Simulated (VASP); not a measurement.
Wanted: the native input for a VASP 6.6.1 run.

| Item | Value |
| --- | --- |
| Task | single point |
| Functional | PBE |
| Potentials or basis | VASP PAW PBE potentials, release 64 (Sr_sv, Ca_sv, Zn, C_h, N_h) |
| Cutoff | 1330 eV |
| k mesh | 4 × 4 × 4 |
| Occupations | gaussian, width 0.1 eV |
| Spin | no spin polarisation |
| Dipole correction | no |
| Further INCAR settings | LREAL = Auto; ALGO = Normal; EDIFF = 1e-06; NBANDS = 62 |

The structure of Sr2CaZnC6N6 lies in POSCAR:

```
Sr2CaZnC6N6
1.0
    0.0000000000      5.2835000000      5.2835000000
    5.2835000000      0.0000000000      5.2835000000
    5.2835000000      5.2835000000      0.0000000000
Sr Ca Zn C N
2 1 1 6 6
Direct
    0.2500000000      0.2500000000      0.2500000000
    0.7500000000      0.7500000000      0.7500000000
    0.0000000000      0.0000000000      0.0000000000
    0.5000000000      0.5000000000      0.5000000000
    0.8007002900      0.1992997100      0.1992997100
    0.1992997100      0.8007002900      0.1992997100
    0.1992997100      0.1992997100      0.8007002900
    0.1992997100      0.8007002900      0.8007002900
    0.8007002900      0.1992997100      0.8007002900
    0.8007002900      0.8007002900      0.1992997100
    0.6899782300      0.3100217700      0.3100217700
    0.3100217700      0.6899782300      0.3100217700
    0.3100217700      0.3100217700      0.6899782300
    0.3100217700      0.6899782300      0.6899782300
    0.6899782300      0.3100217700      0.6899782300
    0.6899782300      0.6899782300      0.3100217700
```

These files were run (other wordings do the same):

INCAR

```
ALGO     = Normal         # electronic algorithm
EDIFF    = 1E-6           # SCF threshold, eV
ENCUT    = 1330           # plane-wave cutoff, eV
GGA      = PE             # functional
GGA_COMPAT= False        
ISIF     = 2              # what is computed and relaxed
ISMEAR   = 0              # smearing method
LASPH    = True           # aspherical terms in the spheres
LCHARG   = True           # write CHGCAR
LELF     = True           # ELF
LREAL    = Auto         
LVHAR    = True         
LWAVE    = False          # write WAVECAR
NBANDS   = 62             # bands
NELM     = 120            # most SCF steps
PREC     = Accurate       # precision mode
SIGMA    = 0.1            # smearing width, eV
```

KPOINTS

```
k-points
0
Gamma
  4 4 4
```

Potentials or basis: VASP PAW PBE potentials, release 64 (Sr_sv, Ca_sv, Zn, C_h, N_h).

The run is started by

```console
$ cat potpaw_PBE.64/Sr_sv/POTCAR potpaw_PBE.64/Ca_sv/POTCAR potpaw_PBE.64/Zn/POTCAR potpaw_PBE.64/C_h/POTCAR potpaw_PBE.64/N_h/POTCAR > POTCAR
$ mpirun -np 1 vasp_std > vasp.out
```

It gave:

| Item | Value |
| --- | --- |
| Pressure | 13.2 GPa |
| Largest force | 2.564 eV/Å |
| Band gap on the k mesh | zero (bands 48 and 49 overlap by 0.33 eV) |

Caveat: the cell stands under pressure; forces of over 1 eV/Å act on the atoms, so gaps and moduli don't describe the material at rest.

It took 30 min on 1 thread of Intel(R) Xeon(R) Platinum 8488C (Sapphire Rapids) (shared host), peak memory 1.6 GiB.

Checking the settings:

A setting needs another look in the VASP run above. LREAL = Auto evaluates the projectors on a real-space grid. That approximation is meant to save time in large cells, and LREAL = .FALSE. avoids its error.

The run was repeated with this line in the INCAR, all else as before:

```
LREAL = .FALSE.
```

|  | first run | second run |
| --- | --- | --- |
| energy per atom, σ → 0 (eV) | -6.4878 | -6.4843 |
| pressure (GPa) | 13.25 | 13.48 |
| largest force on an atom (eV/Å) | 2.564 | 2.575 |

With the change the energy per atom rises by 0.0035 eV and the pressure rises by 0.23 GPa. As far as this setting goes, the second run's values are the better ones. The other settings and the input cell are as before, and weren't tested.

Both runs used VASP 6.6.1, the later one in a build with local bug fixes that don't change this comparison. The second took 18 min on one core of an Intel Xeon 6975P-C, on a shared host.
